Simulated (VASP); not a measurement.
# MgO2 (R-3m) in VASP: further runs

Runs on MgO2. Level: PBEsol. Tasks: single point.

Everything below comes from runs of VASP 6.6.1. Logs are shortened: lines on timing, memory, paths and dates and some standing lists are left out, and cuts for length are marked.

### Step 1. The cell of the first run

It takes space group R-3m (No. 166, trigonal). The conventional cell has a = 3.205 Å, b = 3.205 Å, c = 10.435 Å, α = 90.00°, β = 90.00°, γ = 120.00°. Within 2.8 Å of Mg (site symmetry -3m) lie 6 O at 2.10 Å. Within 2.0 Å of O (site symmetry 3m) lie 1 O at 1.48 Å.

### Step 2. Single point, PBEsol (volume scaled by 1.03, then relaxed in part)

File INCAR:

```
PREC = Accurate ; ENCUT = 600
EDIFF = 1E-6 ; ISMEAR = 0
SIGMA = 0.02 ; LREAL = False
LASPH = True ; NELM = 120
ALGO = Normal ; ISIF = 2
LWAVE = False ; LCHARG = False
GGA = PS ; NBANDS = 18
GGA_COMPAT = False
```

File KPOINTS:

```
Automatic mesh
0
Gamma
  12 12 12
```

File POSCAR:

```
MgO2
1.0
    1.6025863695      0.9252536718      3.4781941519
   -1.6025863695      0.9252536718      3.4781941519
    0.0000000000     -1.8505073437      3.4781941518
Mg O
1 2
Direct
    0.0000000000      0.0000000000      0.0000000000
    0.4291822502      0.4291822502      0.4291822502
    0.5708177498      0.5708177498      0.5708177498
```

Potentials or basis: VASP PAW PBE potentials, release 64 (Mg_sv, O).

The run is started by

```sh
$ cat potpaw_PBE.64/Mg_sv/POTCAR potpaw_PBE.64/O/POTCAR > POTCAR
$ mpirun -np 1 vasp_std > vasp.out
```

OUTCAR:

```text
PREC = Accurate
   ENCUT = 600
   EDIFF = 1E-6
   ISMEAR = 0
   LREAL = False
   LASPH = True
   NELM = 120
   ISIF = 2
   GGA = PS

 ion  position               nearest neighbor table
   1  0.000  0.000  0.000-   3 2.10   3 2.10   2 2.10   2 2.10   3 2.10   2 2.10
   2  0.429  0.429  0.429-   3 1.48   1 2.10   1 2.10   1 2.10
   3  0.571  0.571  0.571-   2 1.48   1 2.10   1 2.10   1 2.10

  LATTYP: Found a trigonal (rhomboedric) cell.
 ALAT       =     3.9398238523
 COS(alpha) =     0.6690828506

  Lattice vectors:

 A1 = (   1.6025863695,   0.9252536718,   3.4781941519)
 A2 = (  -1.6025863695,   0.9252536718,   3.4781941519)
 A3 = (   0.0000000000,  -1.8505073437,   3.4781941518)

Analysis of symmetry for initial positions (statically):
=====================================================================
 Subroutine PRICEL returns:
 Original cell was already a primitive cell.

 Routine SETGRP: Setting up the symmetry group for a
 trigonal (rhombohedral) supercell.

 Subroutine GETGRP returns: Found 12 space group operations
 (whereof 12 operations were pure point group operations)
 out of a pool of 12 trial point group operations.

The static configuration has the point symmetry D_3d.

Analysis of symmetry for dynamics (positions and initial velocities):
=====================================================================
 Subroutine PRICEL returns:
 Original cell was already a primitive cell.

 Routine SETGRP: Setting up the symmetry group for a
 trigonal (rhombohedral) supercell.

 Subroutine GETGRP returns: Found 12 space group operations
 (whereof 12 operations were pure point group operations)
 out of a pool of 12 trial point group operations.

The dynamic configuration has the point symmetry D_3d.

 Subroutine INISYM returns: Found 12 space group operations
 (whereof 12 operations are pure point group operations),
 and found     1 'primitive' translations

----------------------------------------------------------------------------------------

                                     Primitive cell

  volume of cell :      30.9448

  direct lattice vectors                    reciprocal lattice vectors
     1.602586369  0.925253672  3.478194152     0.311995665  0.180130781  0.095835172
    -1.602586369  0.925253672  3.478194152    -0.311995665  0.180130781  0.095835172
     0.000000000 -1.850507344  3.478194152     0.000000000 -0.360261562  0.095835172

  length of vectors
     3.939823852  3.939823852  3.939823852     0.372790522  0.372790522  0.372790522

  position of ions in fractional coordinates (direct lattice)
     0.000000000  0.000000000  0.000000000
     0.429182250  0.429182250  0.429182250
     0.570817750  0.570817750  0.570817750

  ion indices of the primitive-cell ions
   primitive index   ion index
                 1           1
                 2           2
                 3           3

----------------------------------------------------------------------------------------

 KPOINTS: Automatic mesh

Automatic generation of k-mesh.
 Grid dimensions read from file:
 generate k-points for:   12   12   12

 Generating k-lattice:

  Cartesian coordinates                     Fractional coordinates (reciprocal lattice)
     0.025999639  0.015010898  0.007986264     0.083333333  0.000000000  0.000000000
    -0.025999639  0.015010898  0.007986264     0.000000000  0.083333333  0.000000000
     0.000000000 -0.030021797  0.007986264     0.000000000  0.000000000  0.083333333

  Length of vectors
     0.031065877  0.031065877  0.031065877

  Shift w.r.t. Gamma in fractional coordinates (k-lattice)
     0.000000000  0.000000000  0.000000000

 Subroutine IBZKPT returns following result:
 ===========================================

 Found    189 irreducible k-points:

 Following reciprocal coordinates:
            Coordinates               Weight
  0.000000  0.000000  0.000000      1.000000
  0.083333  0.000000  0.000000      6.000000
  0.166667  0.000000  0.000000      6.000000
  0.250000  0.000000 -0.000000      6.000000
  0.333333  0.000000  0.000000      6.000000
  0.416667 -0.000000  0.000000      6.000000
[... 16 lines left out ...]
  0.500000  0.166667 -0.000000     12.000000
 -0.416667  0.166667  0.000000     12.000000
 [... further k-points ...]
   k-points           NKPTS =    189   k-points in BZ     NKDIM =    189   number of bands    NBANDS=     18
   number of dos      NEDOS =    301   number of ions     NIONS =      3
   total plane-waves  NPLWV =  32768
   dimension x,y,z NGX =    32 NGY =   32 NGZ =   32
   dimension x,y,z NGXF=    64 NGYF=   64 NGZF=   64
   ions per type =               1   2
   NGX,Y,Z   is equivalent  to a cutoff of  13.50, 13.50, 13.50 a.u.
   NGXF,Y,Z  is equivalent  to a cutoff of  27.01, 27.01, 27.01 a.u.
 SYSTEM =  unknown system
   PREC   = accura    normal or accurate (medium, high low for compatibility)
   ISTART =      0    job   : 0-new  1-cont  2-samecut
   ICHARG =      2    charge: 1-file 2-atom 10-const
   ISPIN  =      1    spin polarized calculation?
   LNONCOLLINEAR =      F non collinear calculations
   LSORBIT =      F    spin-orbit coupling
   LASPH  =      T    aspherical Exc in radial PAW
   ENCUT  =  600.0 eV  44.10 Ry    6.64 a.u.   7.87  7.87  7.87*2*pi/ulx,y,z
   NELM   =    120;   NELMIN=  2; NELMDL= -5     # of ELM steps
   EDIFF  = 0.1E-05   stopping-criterion for ELM
   LREAL  =      F    real-space projection
   EDIFFG = 0.1E-04   stopping-criterion for IOM
   NSW    =      0    number of steps for IOM
   IBRION =     -1    ionic relax: 0-MD 1-quasi-New 2-CG
   NFREE  =      0    steps in history (QN), initial steepest desc. (CG)
   ISIF   =      2    stress and relaxation
   ISYM   =      2    0-nonsym 1-usesym 2-fastsym
   POTIM  = 0.5000    time-step for ionic-motion
   TEBEG  =    0.0;   TEEND  =   0.0 temperature during run
   PSTRESS=    0.0 pullay stress
   NELECT =      22.0000    total number of electrons
   NUPDOWN=      -1.0000    fix difference up-down
   EMIN   =  10.00;   EMAX   =-10.00  energy-range for DOS
   EFERMI =   0.00;   METHOD = LEGACY
   ISMEAR =     0;   SIGMA  =   0.02  broadening in eV -4-tet -1-fermi 0-gaus
   EFERMI_NEDOS =   21; number of points for ismear=-14 and -15
   IALGO  =     38    algorithm
   IMIX   =      4    mixing-type and parameters
     AMIX     =   0.40;   BMIX     =  1.00
     AMIX_MAG =   1.60;   BMIX_MAG =  1.00
  volume/ion in A,a.u.               =      10.31        69.61
  Fermi-wavevector in a.u.,A,eV,Ry     =   1.461122  2.761121 29.046790  2.134879
  Thomas-Fermi vector in A             =   2.577491
   LORBIT       =      0    0 simple, 1 ext, 2 COOP (PROOUT), +10 PAW based schemes
   GGA     = PS    functional components
   LHFCALC =     F    Hartree Fock is set to
   AEXX    =    0.0000 exact exchange contribution
   IVDW    =     0    specifies the selected vdW correction
   LEPSILON=     F    determine dielectric tensor
   LRPA    =     F    only Hartree local field effects (RPA)
 non-spin polarized calculation
 Gauss-broadening in eV      SIGMA  =   0.02
  energy-cutoff  :      600.00
  volume of cell :       30.94
 maximum number of plane-waves:      1054
   NGX = 15   NGY = 15   NGZ = 15

 number of electron      22.0000003 magnetization

 Free energy of the ion-electron system (eV)
  ---------------------------------------------------
  ext. energy  EPLUGINS =         0.00000000
  ---------------------------------------------------
  free energy    TOTEN  =       -17.20252131 eV

  energy without entropy =      -17.20252131  energy(sigma->0) =      -17.20252131

 E-fermi :   2.6968     XC(G=0): -10.6505

 val. band max:        2.5534739945   @ k =   0.5000   0.5000   0.5000
 cond. band min:       4.9143443284   @ k =   0.5000   0.5000   0.5000
 fundamental gap:      2.3608703339
 Fermi energy:         2.6967756564

 k-point     1 :       0.0000    0.0000    0.0000
  band No.  band energies     occupation
      1     -70.5773      2.00000
      2     -37.5515      2.00000
      3     -37.5210      2.00000
      4     -37.5210      2.00000
      5     -18.9157      2.00000
      6     -11.8941      2.00000
[... 10 lines left out ...]
     17      17.1639      0.00000
     18      18.9870      0.00000

 k-point     2 :       0.0833    0.0000    0.0000
  band No.  band energies     occupation
      1     -70.5773      2.00000
      2     -37.5513      2.00000
      3     -37.5236      2.00000
      4     -37.5216      2.00000
      5     -18.8837      2.00000
      6     -11.9157      2.00000
[... 10 lines left out ...]
     17      17.3562      0.00000
     18      18.6747      0.00000

 k-point     3 :       0.1667    0.0000    0.0000
  band No.  band energies     occupation
      1     -70.5769      2.00000
      2     -37.5506      2.00000
      3     -37.5300      2.00000
      4     -37.5230      2.00000
      5     -18.7944      2.00000
      6     -11.9745      2.00000
[... 10 lines left out ...]
     17      17.9164      0.00000
     18      17.9754      0.00000

 k-point     4 :       0.2500    0.0000   -0.0000
  band No.  band energies     occupation
      1     -70.5764      2.00000
      2     -37.5496      2.00000
      3     -37.5387      2.00000
      4     -37.5249      2.00000
      5     -18.6690      2.00000
      6     -12.0547      2.00000
[... 10 lines left out ...]
     17      17.4738      0.00000
     18      18.7728      0.00000

 k-point     5 :       0.3333    0.0000    0.0000
  band No.  band energies     occupation
      1     -70.5759      2.00000
      2     -37.5497      2.00000
      3     -37.5462      2.00000
      4     -37.5267      2.00000
      5     -18.5391      2.00000
      6     -12.1353      2.00000
[... 10 lines left out ...]
     17      17.4232      0.00000
     18      19.4392      0.00000

 k-point     6 :       0.4167   -0.0000    0.0000
  band No.  band energies     occupation
      1     -70.5755      2.00000
      2     -37.5543      2.00000
      3     -37.5469      2.00000
      4     -37.5280      2.00000
      5     -18.4408      2.00000
      6     -12.1950      2.00000
[... 10 lines left out ...]
     17      17.2577      0.00000
     18      19.6004      0.00000

 k-point     7 :       0.5000    0.0000   -0.0000
  band No.  band energies     occupation
      1     -70.5753      2.00000
      2     -37.5565      2.00000
      3     -37.5467      2.00000
      4     -37.5285      2.00000
      5     -18.4041      2.00000
      6     -12.2170      2.00000
[... 10 lines left out ...]
     17      17.1188      0.00000
     18      19.6474      0.00000

 k-point     8 :       0.0833    0.0833    0.0000
  band No.  band energies     occupation
      1     -70.5773      2.00000
      2     -37.5514      2.00000
      3     -37.5235      2.00000
      4     -37.5217      2.00000
      5     -18.8745      2.00000
      6     -11.9585      2.00000
[... 10 lines left out ...]
     17      17.2434      0.00000
     18      18.6250      0.00000
[... 229 lines left out ...]
     17      17.5533      0.00000
     18      18.1466      0.00000

 k-point    20 :       0.2500    0.1667    0.0000
  band No.  band energies     occupation
      1     -70.5766      2.00000
      2     -37.5504      2.00000
      3     -37.5349      2.00000
      4     -37.5247      2.00000
      5     -18.6722      2.00000
      6     -12.2146      2.00000
[... 10 lines left out ...]
     17      17.7444      0.00000
     18      18.5554      0.00000

 k-point    21 :       0.3333    0.1667    0.0000
  band No.  band energies     occupation
      1     -70.5761      2.00000
      2     -37.5494      2.00000
      3     -37.5412      2.00000
      4     -37.5275      2.00000
      5     -18.5589      2.00000
      6     -12.2903      2.00000
[... 10 lines left out ...]
     17      17.9674      0.00000
     18      19.0535      0.00000

 k-point    22 :       0.4167    0.1667    0.0000
  band No.  band energies     occupation
      1     -70.5756      2.00000
      2     -37.5491      2.00000
      3     -37.5464      2.00000
      4     -37.5306      2.00000
      5     -18.4521      2.00000
      6     -12.3289      2.00000
[... 10 lines left out ...]
     17      17.7567      0.00000
     18      19.4759      0.00000

 k-point    23 :       0.5000    0.1667   -0.0000
  band No.  band energies     occupation
      1     -70.5753      2.00000
      2     -37.5519      2.00000
      3     -37.5470      2.00000
      4     -37.5330      2.00000
      5     -18.3823      2.00000
      6     -12.3197      2.00000
[... 10 lines left out ...]
     17      17.2817      0.00000
     18      19.6557      0.00000

 k-point    24 :      -0.4167    0.1667    0.0000
  band No.  band energies     occupation
      1     -70.5750      2.00000
      2     -37.5532      2.00000
      3     -37.5466      2.00000
      4     -37.5339      2.00000
      5     -18.3704      2.00000
      6     -12.2637      2.00000
[... 10 lines left out ...]
     17      17.0107      0.00000
     18      19.6334      0.00000

 [... further k-points ...]
[... 5 lines left out ...]
  --------------------------------------------------------------------------------------
  -------------------------------------------------------------------------------------
  Total       -0.7484702     -0.7484702     -0.5112478      0.0000000     -0.0000000      0.0000000
  in kB      -38.7523230    -38.7523230    -26.4700447      0.0000000     -0.0000000      0.0000000
  external PRESSURE =     -34.6582303 kB  Pullay stress =       0.0000000 kB

 VOLUME and BASIS-vectors are now :
 -----------------------------------------------------------------------------
  energy-cutoff  :      600.00
  volume of cell :       30.94
      direct lattice vectors                 reciprocal lattice vectors
     1.602586369  0.925253672  3.478194152     0.311995665  0.180130781  0.095835172
    -1.602586369  0.925253672  3.478194152    -0.311995665  0.180130781  0.095835172
     0.000000000 -1.850507344  3.478194152     0.000000000 -0.360261562  0.095835172

 POSITION                                       TOTAL-FORCE (eV/Angst)
 -----------------------------------------------------------------------------------
      0.00000      0.00000      0.00000         0.000000     -0.000000     -0.000000
      0.00000     -0.00000      4.47834         0.000000      0.000000     -0.144594
      0.00000     -0.00000      5.95624         0.000000     -0.000000      0.144594
 -----------------------------------------------------------------------------------
    total drift:                               -0.000000      0.000000      0.000000

  FREE ENERGIE OF THE ION-ELECTRON SYSTEM (eV)
  ---------------------------------------------------
  free  energy   TOTEN  =       -17.2025213071 eV

  energy  without entropy=      -17.2025213071  energy(sigma->0) =      -17.20252131
```

Run time: 50 s. Hardware: 1 thread of Intel Xeon 6975P-C (Granite Rapids), shared host; peak memory 0.24 GiB.

Results:

```
Free energy            : -17.2025 eV
Pressure               : -3.5 GPa
Largest force          : 0.145 eV/Å
Band gap on the k mesh : 2.36 eV, direct
```

Forces on the atoms (eV/Å):
```
Mg   0.000  0.000  0.000
O    0.000  0.000 -0.145
O    0.000  0.000  0.145
```

Stress tensor (GPa, compression positive):
```
-3.88  0.00  0.00
 0.00 -3.88  0.00
 0.00  0.00 -2.65
```

Caveat: the cutoff is under 1.25 times the usual one of these potentials, so pressure, stress and relaxed cells hold a basis-set (Pulay) error; the PAW data sets were made with another functional, which shifts forces and pressure a little. A k mesh can miss the band edges.

[end of part 1 of 2]

Checking the settings:

A setting needs another look in one of the VASP runs behind these results (MgO2, PBEsol, 12×12×12 mesh, Mg_sv). ENCUT = 600 eV leaves little margin over the default cutoff (ENMAX) of the Mg_sv potential. An incomplete basis shows most in the stress, where it acts as a false pressure (Pulay stress), and so also in a relaxed cell. The usual choice for stresses is about 1.3 times the largest ENMAX.

The run was repeated with this line in the INCAR, and nothing else changed:

```
ENCUT = 650
```

|  | first run | second run |
| --- | --- | --- |
| pressure (GPa) | -3.47 | -3.73 |
| gap on the k mesh (eV) | 2.36 | 2.36 |
| largest force on an atom (eV/Å) | 0.145 | 0.136 |

With the change the pressure falls by 0.26 GPa. As far as this setting goes, the second run's values are the better ones. The other settings and the input cell are as before, and weren't tested.

Both runs used VASP 6.6.1, the later one in a build with local bug fixes that don't change this comparison. The second took 80 s on one core of an Intel Xeon 6975P-C, on a shared host.
